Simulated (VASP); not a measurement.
# Dy3C: relaxation of cell and atoms with PBE

Dy3C:

```
CELL_PARAMETERS angstrom
-2.79995 2.79995 2.79995
2.79995 -2.79995 2.79995
2.79995 2.79995 -2.79995
ATOMIC_POSITIONS crystal
Dy 0.00000 0.50000 0.50000
Dy 0.50000 0.00000 0.50000
Dy 0.50000 0.50000 0.00000
C 0.00000 0.00000 0.00000
```

The cell was built from a structure type or drawn by symmetry, and may not be a known phase.

```
Program                : VASP 6.6.1
Task                   : relaxation of cell and atoms
Functional             : PBE
Potentials or basis    : VASP PAW PBE potentials, release 64 (Dy_3, C), 4f in core
Cutoff                 : 600 eV
k mesh                 : 5 × 5 × 5
Occupations            : gaussian, width 0.2 eV
Spin                   : no spin polarisation
Dipole correction      : no
Further INCAR settings : ALGO = Normal; EDIFF = 1e-07; IBRION = 2; EDIFFG = -0.08; NSW = 36; ISIF = 3
```

The relaxed volume is 23.91 Å³/atom, the relaxed cell is a = 4.990 Å, b = 4.990 Å, c = 4.990 Å, α = 109.47°, β = 109.47°, γ = 109.47° and the space group after relaxing (to 0.1 Å) is Im-3m (No. 229). The energy gained by relaxing is 21.3 meV/atom and the ionic steps are 2. The pressure after relaxing is -0.5 GPa.

The path:
| step | energy change (eV) | largest force (eV/Å) | pressure (GPa) | volume (Å³) |
| --- | --- | --- | --- | --- |
| 1 | 0.0000 | 0.0000 | 4.38 | 87.80 |
| 2 | -0.0852 | 0.0000 | -0.52 | 95.65 |

Final structure:
```yaml
crystal:
  lattice:
    - [-2.88094, 2.88094, 2.88094]
    - [2.88094, -2.88094, 2.88094]
    - [2.88094, 2.88094, -2.88094]
  atoms:
    - { symbol: Dy, position: [0.00000, 0.50000, 0.50000] }
    - { symbol: Dy, position: [0.50000, 0.00000, 0.50000] }
    - { symbol: Dy, position: [0.50000, 0.50000, 0.00000] }
    - { symbol: C, position: [0.00000, 0.00000, 0.00000] }
```

Levels at points of the mesh, in eV from the Fermi level:
```csv
k point,band 13,band 14,band 15,band 16,band 17,band 18,band 19
"(0.00, 0.00, 0.00)",-1.99,-1.99,-0.72,-0.72,-0.37,-0.37,-0.37
```

Run time: 29 s on 1 thread of AMD EPYC 9R45 96-Core Processor (Zen 5) (shared host), peak memory 0.21 GiB.

Caveat: the highest band isn't always empty, so the run may have too few bands; spin-orbit coupling is left out, which moves the levels of the heavy elements; the 4f electrons are frozen in the core, so they carry no moment and show no levels. Spin polarisation is off, so any magnetic state and its effect on volume and gap are missing.

Follow-up:

The output of the VASP run above holds a warning:

```
Your highest band is occupied at some k-points! Unless you are
performing a calculation for an insulator or semiconductor, without
unoccupied bands, you have included TOO FEW BANDS!! Please increase
the parameter NBANDS in file INCAR to ensure that the highest band
is unoccupied at all k-points. It is always recommended to include
a few unoccupied bands to accelerate the convergence of
molecular-dynamics runs (even for insulators or semiconductors),
since the presence of unoccupied bands improves wavefunction
prediction and helps to suppress 'band-crossings'.
```

With 19 bands the highest one wasn't always empty. A run without an empty band can't tell whether further states should be occupied, and if they should, its results are off.

The run was repeated with this line in the INCAR, and nothing else changed:

```
NBANDS = 27
```

The warning no longer appears.

|  | first run | second run |
| --- | --- | --- |
| relaxed volume per atom (Å³) | 23.91 | 23.91 |
| relaxed length of the first cell vector (Å) | 4.990 | 4.990 |

Here the values hardly move, which could only be known by checking.

Both runs used VASP 6.6.1, the later one in a build with local bug fixes. The second took 33 s on one core of an Intel Xeon 6975P-C, on a shared host.

Launch command:

```sh
cat potpaw_PBE.64/Dy_3/POTCAR potpaw_PBE.64/C/POTCAR > POTCAR
mpirun -np 1 vasp_std > vasp.out
```
